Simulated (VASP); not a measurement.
# Adsorption of PH3 on the (0 1 0) face of SnS, part 4 of 5

Wanted: the adsorption energy and geometry of PH3 on the (0 1 0) face of SnS. The molecule starts over a bridge site, donor. The start is a cell from a database of measured crystal structures.

VASP 6.6.1, plane waves and PAW; the level of theory is named at each step.

So far. Step 4 (The free molecule): The run ended after 5 ionic steps, 0.016 eV below its first step, once the forces on the free atoms met EDIFFG = -0.03. Step 4 (The free molecule): Energy at zero smearing: -15.92443 eV.

The database entry behind the starting cell lists a temperature of 905 K, so it need not match the best structure at ambient conditions.

### 5. Relaxing the adsorbed molecule

This step: RPBE with D3(BJ); plane waves and PAW (Sn, S, P, H) (VASP 6.6.1).

System of this step: Sn16PH3S16. The cell holds 36 atoms: 16 Sn, 16 S, 1 P and 3 H. Cell: a = 8.296 Å, b = 8.354 Å, c = 27.506 Å, α = 90.0°, β = 90.0°, γ = 90.0°. It derives from SnS. PH3 (donor) over a bridge site of the (0 1 0) slab of SnS, cut from the database cell. Vacuum lies along c.

The molecule is set on the slab as cut, not on the relaxed one, and relaxes with the free layers. ISYM = 0 lifts the symmetry, but a start on a mirror plane can still stay on it.

File INCAR:

```
SYSTEM = Sn16PH3S16
PREC = Normal
ENCUT = 300
EDIFF = 1E-05
NELM = 120
ISMEAR = 0
SIGMA = 0.05
LREAL = Auto
ALGO = Fast
GGA = RP
IVDW = 12
NBANDS = 109
LORBIT = 11
LWAVE = .FALSE.
LCHARG = .FALSE.
IBRION = 2
NSW = 70
ISIF = 2
EDIFFG = -0.05
POTIM = 0.4
MAXMIX = 40
IDIPOL = 3
LDIPOL = .TRUE.
DIPOL = 0.5 0.5 0.463
ISYM = 0
```

File POSCAR:

```
Sn16PH3S16
1.0
    8.2960000000      0.0000000000      0.0000000000
    0.0000000000      8.3540000000      0.0000000000
    0.0000000000      0.0000000000     27.5060000000
Sn S P H
16 16 1 3
Selective dynamics
Direct
    0.7500000000      0.1250000000      0.2719406700  F F F
    0.7500000000      0.6250000000      0.2719406700  F F F
    0.2500000000      0.1250000000      0.2719406700  F F F
    0.2500000000      0.6250000000      0.2719406700  F F F
    0.5000000000      0.3750000000      0.3804551700  F F F
    0.5000000000      0.8750000000      0.3804551700  F F F
    0.0000000000      0.3750000000      0.3804551700  F F F
    0.0000000000      0.8750000000      0.3804551700  F F F
    0.0000000000      0.1250000000      0.4806224100  T T T
    0.0000000000      0.6250000000      0.4806224100  T T T
    0.5000000000      0.1250000000      0.4806224100  T T T
    0.5000000000      0.6250000000      0.4806224100  T T T
    0.7500000000      0.3750000000      0.5891369200  T T T
    0.7500000000      0.8750000000      0.5891369200  T T T
    0.2500000000      0.3750000000      0.5891369200  T T T
    0.2500000000      0.8750000000      0.5891369200  T T T
    0.5000000000      0.3750000000      0.2848789400  F F F
    0.5000000000      0.8750000000      0.2848789400  F F F
    0.0000000000      0.3750000000      0.2848789400  F F F
    0.0000000000      0.8750000000      0.2848789400  F F F
    0.7500000000      0.1250000000      0.3675169100  F F F
    0.7500000000      0.6250000000      0.3675169100  F F F
    0.2500000000      0.1250000000      0.3675169100  F F F
    0.2500000000      0.6250000000      0.3675169100  F F F
    0.7500000000      0.3750000000      0.4935606800  T T T
    0.7500000000      0.8750000000      0.4935606800  T T T
    0.2500000000      0.3750000000      0.4935606800  T T T
    0.2500000000      0.8750000000      0.4935606800  T T T
    0.0000000000      0.1250000000      0.5761986500  T T T
    0.0000000000      0.6250000000      0.5761986500  T T T
    0.5000000000      0.1250000000      0.5761986500  T T T
    0.5000000000      0.6250000000      0.5761986500  T T T
    0.8750000000      0.7500000000      0.6996582600  T T T
    0.9525495400      0.6252413600      0.7280593300  T T T
    0.9450228500      0.8790821800      0.7280593300  T T T
    0.7274154600      0.7456883400      0.7280593300  T T T
```

File KPOINTS:

```
Automatic mesh
0
Gamma
2 2 1
0 0 0
```

PAW data sets: Sn, S, P and H (PBE family, release 64).

Run with:

```bash
$ export OMP_NUM_THREADS=5
$ mpirun -np 1 vasp_std
```

Output:

```text
[banner, memory and clock lines left out]
running    1 mpi-ranks, on    1 nodes
[...]
Offloading initialized ...    1 GPUs detected
[...]
[... a notice as in an earlier step ...]

 LDA part: xc-table for (Slater+PW92), standard interpolation
 POSCAR, INCAR and KPOINTS ok, starting setup
[...]
entering main loop
       N       E                     dE             d eps       ncg     rms          rms(c)
DAV:   1     0.946972261700E+03    0.94697E+03   -0.42071E+04   888   0.747E+02
DAV:   2     0.124797643856E+02   -0.93449E+03   -0.90359E+03  1248   0.175E+02
DAV:   3    -0.144380964590E+03   -0.15686E+03   -0.15410E+03  1024   0.746E+01
DAV:   4    -0.153901864419E+03   -0.95209E+01   -0.94635E+01  1208   0.199E+01
[...]
RMM:  22    -0.146210306218E+03   -0.16565E-04   -0.13789E-06   303   0.221E-03    0.160E-03
RMM:  23    -0.146210325388E+03   -0.19170E-04   -0.18512E-06   361   0.249E-03    0.994E-04
RMM:  24    -0.146210332677E+03   -0.72892E-05   -0.70964E-07   273   0.209E-03
   1 F= -.18559277E+03 E0= -.18559277E+03  d E =-.185593E+03
[... from here on, the cycles between the ionic steps are left out ...]
   2 F= -.18579761E+03 E0= -.18579761E+03  d E =-.204843E+00
   6 F= -.18615671E+03 E0= -.18615671E+03  d E =-.101268E+00
  11 F= -.18686757E+03 E0= -.18686757E+03  d E =-.991161E-01
  16 F= -.18728862E+03 E0= -.18728862E+03  d E =-.287608E+00
  21 F= -.18774980E+03 E0= -.18774980E+03  d E =-.803045E-01
  26 F= -.18780567E+03 E0= -.18780567E+03  d E =-.378741E-02
  31 F= -.18781019E+03 E0= -.18781019E+03  d E =-.437789E-02
  36 F= -.18781616E+03 E0= -.18781616E+03  d E =-.204776E-02
  41 F= -.18783099E+03 E0= -.18783099E+03  d E =-.891352E-02
  46 F= -.18784915E+03 E0= -.18784915E+03  d E =-.620128E-02
  51 F= -.18788134E+03 E0= -.18788134E+03  d E =-.695972E-02
  56 F= -.18790500E+03 E0= -.18790500E+03  d E =-.100748E-01
  61 F= -.18792085E+03 E0= -.18792085E+03  d E =-.953287E-02
  66 F= -.18793759E+03 E0= -.18793759E+03  d E =-.591506E-02
  69 F= -.18795020E+03 E0= -.18795020E+03  d E =-.126184E-01
  70 F= -.18794663E+03 E0= -.18794663E+03  d E =-.904635E-02
[...]
opt :   5.6460  next Energy=  -187.951264 (dE=-0.137E-01)
```

Run time: 32 min. Hardware: 1 × NVIDIA H100 80GB HBM3, 81559 MiB with 1 MPI rank of AMD EPYC 7R13 (Zen 3), card shared with another run, shared host; peak memory 2 GiB.

Parts of OUTCAR (step 5):

```text
 Edisp (eV)  -44.19127

 dipolmoment           0.000000      0.000000     -0.157070 electrons x Angstroem

 k-point     1 :       0.0000    0.0000    0.0000
  band No.  band energies     occupation
    ...
     80      -0.9122      2.00000
     81      -0.8362      2.00000
     82      -0.7757      2.00000
     83      -0.6867      2.00000
     84      -0.5586      2.00000
     85       0.3564      0.00000
     86       0.8683      0.00000
     87       0.9973      0.00000
     88       1.0827      0.00000
     89       1.1061      0.00000
    ...

 Edisp (eV)  -44.19650

  Total     -43.38907   -40.74246   -17.84774     0.24543     0.17603     0.16908
  in kB     -36.46702   -34.24264   -15.00041     0.20628     0.14795     0.14211
  external pressure =      -28.57 kB  Pullay stress =        0.00 kB

 POSITION                                       TOTAL-FORCE (eV/Angst)
 -----------------------------------------------------------------------------------
      6.22200      1.04425      7.48000         0.003131      0.003291      0.878789
      6.22200      5.22125      7.48000         0.002288     -0.007590      0.974182
      2.07400      1.04425      7.48000        -0.001975      0.006257      0.975738
      2.07400      5.22125      7.48000        -0.005170     -0.006298      0.878911
      4.14800      3.13275     10.46480        -0.009969     -0.004363     -0.945710
      4.14800      7.30975     10.46480         0.002257      0.028299     -1.220788
      0.00000      3.13275     10.46480        -0.011124     -0.033838     -0.992082
      0.00000      7.30975     10.46480        -0.019466      0.013920     -1.160462
      8.10128      1.00402     12.75018         0.020340      0.026736     -0.034235
      0.20989      5.24197     12.72429        -0.039854     -0.011617     -0.030387
      4.31469      1.00363     12.74564         0.052850      0.038833     -0.183691
      4.01212      5.26771     12.74387        -0.019596     -0.076537     -0.034351
      6.24548      3.42493     15.44650         0.026875     -0.097712      0.061784
      6.24987      7.32894     15.40376         0.053146     -0.025043      0.046065
[...]
-----------------------------------------------------------------------------------
    total drift:                               -0.010178     -0.004311     -0.075154

  FREE ENERGIE OF THE ION-ELECTRON SYSTEM (eV)
  ---------------------------------------------------
  free  energy   TOTEN  =      -187.9466319802 eV

  energy  without entropy=     -187.9466319802  energy(sigma->0) =     -187.94663198

 vacuum level on the upper side and lower side of the slab         3.532         3.937

[... 4 parts as in an earlier step ...]

[... 10 further parts left out ...]
[key lines of the parts left out:]
E-fermi :  -0.3078
```

The steps of the relaxation (22 of 70):

```tsv
step	energy less that of the first step (eV)	largest force (eV/Å)
1	0.0000	1.0688
4	-0.4523	0.6651
8	-1.0170	1.3880
11	-1.2748	0.6361
14	-1.4082	1.0154
17	-1.8799	1.3072
21	-2.1570	0.5295
24	-2.2091	0.1524
27	-2.2130	0.0706
31	-2.2174	0.2012
34	-2.2196	0.3160
37	-2.2280	0.1145
40	-2.2321	0.1757
44	-2.2442	0.1365
47	-2.2618	0.2133
50	-2.2816	0.3001
54	-2.3022	0.1268
57	-2.3159	0.1300
60	-2.3223	0.1145
63	-2.3389	0.3611
67	-2.3467	0.1335
70	-2.3539	0.4113
```

The atoms that moved most (Å):

```tsv
atom	dx	dy	dz	length
Sn16	-0.009	-0.018	-0.827	0.827
Sn13	0.023	0.292	-0.758	0.813
Sn14	0.028	0.019	-0.801	0.802
Sn15	0.088	-0.220	-0.751	0.788
S28	0.013	-0.116	-0.748	0.757
S26	-0.019	0.078	-0.707	0.711
S27	0.001	0.096	-0.656	0.663
S25	-0.004	-0.119	-0.634	0.645
```

Final coordinates:

```xyz
36
Lattice="8.2960 0.0000 0.0000 0.0000 8.3540 0.0000 0.0000 0.0000 27.5060" Properties=species:S:1:pos:R:3
Sn    6.2220    1.0442    7.4800
Sn    6.2220    5.2213    7.4800
Sn    2.0740    1.0442    7.4800
Sn    2.0740    5.2213    7.4800
Sn    4.1480    3.1328   10.4648
Sn    4.1480    7.3098   10.4648
Sn    0.0000    3.1328   10.4648
Sn    0.0000    7.3098   10.4648
Sn   -0.1947    1.0040   12.7502
Sn    0.2099    5.2420   12.7243
Sn    4.3147    1.0036   12.7456
Sn    4.0121    5.2677   12.7439
Sn    6.2455    3.4249   15.4465
Sn    6.2499    7.3289   15.4038
Sn    2.1616    2.9128   15.4537
Sn    2.0648    7.2921   15.3783
S     4.1480    3.1328    7.8359
S     4.1480    7.3098    7.8359
S     0.0000    3.1328    7.8359
S     0.0000    7.3098    7.8359
S     6.2220    1.0442   10.1089
S     6.2220    5.2213   10.1089
S     2.0740    1.0442   10.1089
S     2.0740    5.2213   10.1089
S     6.2184    3.0133   12.9423
S     6.2028    7.3880   12.8692
S     2.0754    3.2288   12.9197
S     2.0870    7.1935   12.8280
S     0.0907    0.8211   15.2603
S    -0.1136    5.3854   15.2395
S     4.0104    0.8894   15.2440
S     4.2641    5.3596   15.2726
P     7.1307    6.3167   18.7183
H     7.8396    5.2979   19.4452
H     7.7697    7.3717   19.4401
H     6.0131    6.2823   19.6481
```

The run used up its steps with a largest force of 0.41 eV/Å at its last finished step, so it is continued.

### 6. Going on with the relaxation

The relaxation goes on from its last finished geometry.

INCAR, as its differences from that of step 5:

```diff
@@ -19,3 +19,3 @@
 EDIFFG = -0.05
-POTIM = 0.4
+POTIM = 0.25
 MAXMIX = 40
```

File POSCAR:

```
Sn16PH3S16
1.0
    8.2960000000      0.0000000000      0.0000000000
    0.0000000000      8.3540000000      0.0000000000
    0.0000000000      0.0000000000     27.5060000000
Sn S P H
16 16 1 3
Selective dynamics
Direct
    0.7500000000      0.1250000000      0.2719406700  F F F
    0.7500000000      0.6250000000      0.2719406700  F F F
    0.2500000000      0.1250000000      0.2719406700  F F F
    0.2500000000      0.6250000000      0.2719406700  F F F
    0.5000000000      0.3750000000      0.3804551700  F F F
    0.5000000000      0.8750000000      0.3804551700  F F F
    0.0000000000      0.3750000000      0.3804551700  F F F
    0.0000000000      0.8750000000      0.3804551700  F F F
    0.9765283117      0.1201845086      0.4635416083  T T T
    0.0252997576      0.6274805804      0.4626006154  T T T
    0.5200929870      0.1201381932      0.4633768859  T T T
    0.4836208733      0.6305609060      0.4633123496  T T T
    0.7528306076      0.4099744494      0.5615683455  T T T
    0.7533590668      0.8772974462      0.5600145193  T T T
    0.2605593235      0.3486656930      0.5618311196  T T T
    0.2488956444      0.8728876090      0.5590879326  T T T
    0.5000000000      0.3750000000      0.2848789400  F F F
    0.5000000000      0.8750000000      0.2848789400  F F F
    0.0000000000      0.3750000000      0.2848789400  F F F
    0.0000000000      0.8750000000      0.2848789400  F F F
    0.7500000000      0.1250000000      0.3675169100  F F F
    0.7500000000      0.6250000000      0.3675169100  F F F
    0.2500000000      0.1250000000      0.3675169100  F F F
    0.2500000000      0.6250000000      0.3675169100  F F F
    0.7495661872      0.3607018225      0.4705279868  T T T
    0.7476866112      0.8843671765      0.4678686258  T T T
    0.2501640923      0.3865010392      0.4697052073  T T T
    0.2515686900      0.8610843635      0.4663726934  T T T
    0.0109364551      0.0982895154      0.5547992943  T T T
    0.9863025902      0.6446492745      0.5540417641  T T T
    0.4834151283      0.1064593216      0.5542079686  T T T
    0.5139964401      0.6415625882      0.5552474647  T T T
    0.8595317901      0.7561261806      0.6805152856  T T T
    0.9449826547      0.6341782286      0.7069419788  T T T
    0.9365575753      0.8824161791      0.7067588587  T T T
    0.7248143068      0.7520063511      0.7143195745  T T T
```

KPOINTS is that of step 5.

Output:

```text
[... set-up lines as in an earlier step ...]
 entering main loop
       N       E                     dE             d eps       ncg     rms          rms(c)
DAV:   1     0.984888668977E+03    0.98489E+03   -0.42226E+04   888   0.747E+02
DAV:   2     0.200795995289E+02   -0.96481E+03   -0.93273E+03  1248   0.178E+02
DAV:   3    -0.141053644518E+03   -0.16113E+03   -0.15833E+03  1016   0.762E+01
DAV:   4    -0.150880364175E+03   -0.98267E+01   -0.97627E+01  1184   0.205E+01
[...]
RMM:  20    -0.143750531469E+03   -0.30799E-04   -0.52202E-06   437   0.363E-03    0.162E-03
RMM:  21    -0.143750585294E+03   -0.53826E-04   -0.78438E-06   518   0.431E-03    0.208E-03
RMM:  22    -0.143750592033E+03   -0.67389E-05   -0.12701E-06   321   0.216E-03
   1 F= -.18794709E+03 E0= -.18794709E+03  d E =-.187947E+03
[... from here on, the cycles between the ionic steps are left out ...]
   2 F= -.18795845E+03 E0= -.18795845E+03  d E =-.113658E-01
   6 F= -.18796496E+03 E0= -.18796496E+03  d E =-.481335E-02
  11 F= -.18797176E+03 E0= -.18797176E+03  d E =-.768187E-03
  16 F= -.18798157E+03 E0= -.18798157E+03  d E =-.311503E-02
  21 F= -.18799033E+03 E0= -.18799033E+03  d E =-.767950E-02
[... 3 lines left out ...]
  41 F= -.18811360E+03 E0= -.18811360E+03  d E =-.165621E-01
  46 F= -.18813185E+03 E0= -.18813185E+03  d E =-.122487E-01
  51 F= -.18814146E+03 E0= -.18814146E+03  d E =-.288141E-02
  56 F= -.18814563E+03 E0= -.18814563E+03  d E =-.331718E-02
  61 F= -.18815496E+03 E0= -.18815496E+03  d E =-.109366E-02
  66 F= -.18816347E+03 E0= -.18816347E+03  d E =-.527183E-02
  69 F= -.18816773E+03 E0= -.18816773E+03  d E =-.346937E-02
  70 F= -.18817060E+03 E0= -.18817060E+03  d E =-.287551E-02
 trial-energy change:   -0.002876  1 .order   -0.002779   -0.003270   -0.002288
 step:   2.7109(harm=  4.3958)  dis= 0.02118  next Energy=  -188.171920 (dE=-0.419E-02)
```

Elapsed: 28 min, on 1 × NVIDIA H100 80GB HBM3, 81559 MiB with 1 MPI rank; peak memory 2 GiB.

From OUTCAR (step 6):

```text
 Edisp (eV)  -44.76065

 dipolmoment           0.000000      0.000000     -0.094893 electrons x Angstroem

 k-point     1 :       0.0000    0.0000    0.0000
  band No.  band energies     occupation
    ...
     80      -0.9575      2.00000
     81      -0.8711      2.00000
     82      -0.8080      2.00000
     83      -0.7263      2.00000
     84      -0.6126      2.00000
     85       0.2820      0.00000
     86       0.8614      0.00000
     87       1.0036      0.00000
     88       1.0184      0.00000
     89       1.0925      0.00000
    ...

 Edisp (eV)  -44.75908

  Total     -43.79599   -41.97465   -15.33454     0.18270    -0.20423     0.35302
  in kB     -36.80902   -35.27825   -12.88815     0.15355    -0.17165     0.29670
  external pressure =      -28.33 kB  Pullay stress =        0.00 kB

 POSITION                                       TOTAL-FORCE (eV/Angst)
 -----------------------------------------------------------------------------------
      6.22200      1.04425      7.48000         0.003517      0.001623      0.869302
      6.22200      5.22125      7.48000         0.001147     -0.002782      0.966643
      2.07400      1.04425      7.48000        -0.003270      0.007098      0.977089
      2.07400      5.22125      7.48000        -0.007684     -0.002583      0.872110
      4.14800      3.13275     10.46480        -0.020518      0.009797     -1.043103
      4.14800      7.30975     10.46480        -0.018545      0.007469     -1.189239
      0.00000      3.13275     10.46480         0.004478     -0.024963     -1.009212
      0.00000      7.30975     10.46480         0.005169      0.031677     -1.226558
      8.08213      1.00434     12.73483        -0.015749      0.025133      0.019958
      0.19749      5.25775     12.71099        -0.016363     -0.012272     -0.016389
      4.31858      1.02842     12.72773         0.029693     -0.013006     -0.009323
      4.02488      5.24306     12.73607        -0.027090      0.027487     -0.021882
      6.24098      3.44542     15.44266        -0.028762     -0.004051      0.043865
      6.18211      7.31507     15.36163        -0.005466     -0.004261      0.006820
[...]
-----------------------------------------------------------------------------------
    total drift:                               -0.015569     -0.033249     -0.063848

  FREE ENERGIE OF THE ION-ELECTRON SYSTEM (eV)
  ---------------------------------------------------
  free  energy   TOTEN  =      -188.1706021171 eV

  energy  without entropy=     -188.1706021171  energy(sigma->0) =     -188.17060212

 vacuum level on the upper side and lower side of the slab         3.521         3.815

[... 5 parts as in an earlier step ...]

[... 9 further parts left out ...]
[key lines of the parts left out:]
E-fermi :  -0.3700
```

Step by step (22 of 70):

```tsv
step	energy less that of the first step (eV)	largest force (eV/Å)
1	0.0000	0.4099
4	-0.0164	0.1052
8	-0.0216	0.1320
11	-0.0247	0.1939
14	-0.0289	0.0977
17	-0.0353	0.0953
21	-0.0432	0.1166
24	-0.0559	0.1372
27	-0.0706	0.2295
31	-0.0959	0.2784
34	-0.1196	0.2060
37	-0.1457	0.2048
40	-0.1625	0.0989
44	-0.1802	0.0912
47	-0.1883	0.0911
50	-0.1915	0.0914
54	-0.1982	0.0718
57	-0.2004	0.0915
60	-0.2068	0.2153
63	-0.2107	0.2087
67	-0.2172	0.1074
70	-0.2235	0.1009
```

The atoms that moved most (Å):

```tsv
atom	dx	dy	dz	length
H35	0.068	-0.358	-1.463	1.508
P33	-0.295	-0.320	-0.744	0.863
H34	-0.231	-0.184	-0.633	0.699
H36	0.094	0.275	-0.573	0.643
Sn14	-0.068	-0.014	-0.042	0.081
Sn15	-0.060	-0.004	-0.033	0.069
S30	-0.060	0.019	-0.024	0.067
S26	-0.017	0.000	-0.037	0.041
```

Final coordinates:

```xyz
36
Lattice="8.2960 0.0000 0.0000 0.0000 8.3540 0.0000 0.0000 0.0000 27.5060" Properties=species:S:1:pos:R:3
Sn    6.2220    1.0442    7.4800
Sn    6.2220    5.2213    7.4800
Sn    2.0740    1.0442    7.4800
Sn    2.0740    5.2213    7.4800
Sn    4.1480    3.1328   10.4648
Sn    4.1480    7.3098   10.4648
Sn    0.0000    3.1328   10.4648
Sn    0.0000    7.3098   10.4648
Sn    8.0821    1.0043   12.7348
Sn    0.1975    5.2577   12.7110
Sn    4.3186    1.0284   12.7277
Sn    4.0249    5.2431   12.7361
Sn    6.2410    3.4454   15.4427
Sn    6.1821    7.3151   15.3616
Sn    2.1018    2.9085   15.4205
Sn    2.0463    7.3067   15.3705
S     4.1480    3.1328    7.8359
S     4.1480    7.3098    7.8359
S     0.0000    3.1328    7.8359
S     0.0000    7.3098    7.8359
S     6.2220    1.0442   10.1089
S     6.2220    5.2213   10.1089
S     2.0740    1.0442   10.1089
S     2.0740    5.2213   10.1089
S     6.2067    3.0317   12.9338
S     6.1860    7.3877   12.8321
S     2.0704    3.2549   12.9168
S     2.0917    7.1997   12.8531
S     0.0759    0.8290   15.2464
S     8.1228    5.4041   15.2155
S     3.9833    0.9166   15.2432
S     4.2945    5.3399   15.2564
P     6.8353    5.9963   17.9738
H     7.6085    5.1138   18.8120
H     7.8376    7.0138   17.9766
H     6.1074    6.5576   19.0751
```

The run used up its steps with a largest force of 0.10 eV/Å at its last finished step, short of the threshold. The session accepts it under a looser, picked bar, without proof that a minimum is near.

### Going back to the unfinished relaxation

The relaxation of Sn16PH3S16 at RPBE with D3(BJ) stopped after 70 ionic steps without meeting its force threshold of 0.05 eV/Å, because NSW = 70 allowed no more. The sign is a missing line: its log doesn't end with «reached required accuracy». So its last structure isn't yet a minimum, and its CONTCAR becomes the POSCAR of a further run.

The new tries, beside the failed run:

| run | outcome | wall time |
| --- | --- | --- |
| first run | not converged after 70 ionic steps | 28 min |
| a restart from CONTCAR | converged after 2 ionic steps | 35 s |

The first run was on 1 × NVIDIA H100 80GB HBM3 (shared with other runs) with 1 MPI rank × 5 threads of AMD EPYC 7R13 (Zen 3), shared host. The rerun used another build of VASP 6.6.1, on 32 MPI ranks of AMD EPYC (Zen 3) in a virtual machine, shared host. The input that worked differs from the first in these lines:

```diff
-NSW = 70
+NSW = 200
```

VASP rounds the bands to 128 for these ranks. Started by `mpirun -np 32 vasp_std`, it ends with:

```text
RMM:   2    -0.143413310991E+03   -0.30262E-05   -0.73973E-04  1013   0.580E-02    0.207E-02
RMM:   3    -0.143413371679E+03   -0.60688E-04   -0.12362E-04  1005   0.255E-02    0.140E-02
RMM:   4    -0.143413374477E+03   -0.27985E-05   -0.24600E-05   746   0.116E-02
   2 F= -.18817147E+03 E0= -.18817147E+03  d E =-.829604E-03
 trial-energy change:   -0.000830  1 .order   -0.000830   -0.001041   -0.000620
 step:   2.4700(harm=  2.4700)  dis= 0.00365  next Energy=  -188.171931 (dE=-0.129E-02)
 reached required accuracy - stopping structural energy minimisation
```

Among its results: energy -188.1715 eV; gap 0.895 eV. The further steps changed the free energy by -0.9 meV for the cell. Wherever the unfinished run's energy is used above, it is off by that much.

(Continued in part 5 of 5.)

[Lines on the potential files, build, host, timing and source positions are cut from VASP's logs without a mark.]

[Logs are printed without paths, hosts, clocks, repeated set-up lines and the standing remarks that a program may print on its own settings, such as how far it seeks lower states.]

[Hosts, paths, dates, database ids (printed as entryN), source tags and the programs' standing remarks are cut or masked in the printed files.]

[Runs that stopped without an error message from VASP are left out.]

[In band tables of VASP the shares of atoms and orbitals are scaled to a sum of 1 inside the atoms' spheres.]
